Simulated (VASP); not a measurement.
Crystal: Ca3SiIr.

```
Ca Si Ir
1.0
     4.80229    0.00000    0.00000
     0.00000    4.80229    0.00000
     0.00000    0.00000    4.80229
Ca Si Ir
3 1 1
Direct
  0.50000 0.00000 0.00000
  0.00000 0.50000 0.00000
  0.00000 0.00000 0.50000
  0.50000 0.50000 0.50000
  0.00000 0.00000 0.00000
```

- Program: VASP 6.6.1
- Task: relaxation of cell and atoms
- Functional: PBE
- Potentials or basis: VASP PAW PBE potentials, release 64 (Ca_sv, Si, Ir)
- Cutoff: 500 eV
- k mesh: 4 × 4 × 4
- Occupations: fermi-dirac, width 0.01 eV
- Spin: no spin polarisation

At the start: pressure 25.4 GPa; volume 22.15 Å³/atom.

**Question.** How do energy, volume and symmetry change on relaxing?

**Answer.** Over 4 steps the energy falls by 535.8 meV/atom and the volume is 31.05 Å³/atom (+40.2 %); space group Pm-3m (No. 221, to 0.1 Å) before and after.

The path:
| step | energy change (eV) | largest force (eV/Å) | pressure (GPa) | volume (Å³) |
| --- | --- | --- | --- | --- |
| 1 | 0.0000 | 0.0000 | 25.38 | 110.75 |
| 2 | -2.3792 | 0.0000 | -3.92 | 177.05 |
| 3 | -2.6783 | 0.0000 | 0.23 | 154.20 |
| 4 | -2.6789 | 0.0000 | -0.04 | 155.25 |

Final structure:
```
CELL_PARAMETERS angstrom
5.37459 0.00000 0.00000
0.00000 5.37459 0.00000
0.00000 0.00000 5.37459
ATOMIC_POSITIONS crystal
Ca 0.50000 0.00000 0.00000
Ca 0.00000 0.50000 0.00000
Ca 0.00000 0.00000 0.50000
Si 0.50000 0.50000 0.50000
Ir 0.00000 0.00000 0.00000
```

Caveat: the volume moved by over 15 % at a fixed basis, so the end points are rough; the highest band isn't always empty, so the run may have too few bands.

Timing: the PBE cell relaxation behind this (5 atoms in its input) took 84 s of wall time on one MPI rank of Intel Xeon 8481C. Command: `mpirun -np 1 vasp_std > vasp.out`. The host was shared with other jobs.

Follow-up:

There is a warning in the output of the VASP run above:

```
Your highest band is occupied at some k-points! Unless you are
performing a calculation for an insulator or semiconductor, without
unoccupied bands, you have included TOO FEW BANDS!! Please increase
the parameter NBANDS in file INCAR to ensure that the highest band
is unoccupied at all k-points. It is always recommended to include
a few unoccupied bands to accelerate the convergence of
molecular-dynamics runs (even for insulators or semiconductors),
since the presence of unoccupied bands improves wavefunction
prediction and helps to suppress 'band-crossings'.
```

With 25 bands the highest one wasn't always empty. A run without an empty band can't tell whether further states should be occupied, and if they should, its results are off.

So the calculation was run again with this line in the INCAR, all else as before:

```
NBANDS = 35
```

The warning no longer appears.

|  | first run | second run |
| --- | --- | --- |
| relaxed volume per atom (Å³) | 31.05 | 31.05 |
| relaxed length of the first cell vector (Å) | 5.375 | 5.375 |

Here the values hardly move, which could only be known by checking.

Both runs used VASP 6.6.1, the later one in a build with local bug fixes. The second took 152 s on one core of an Intel Xeon Platinum 8259CL, on a shared host.
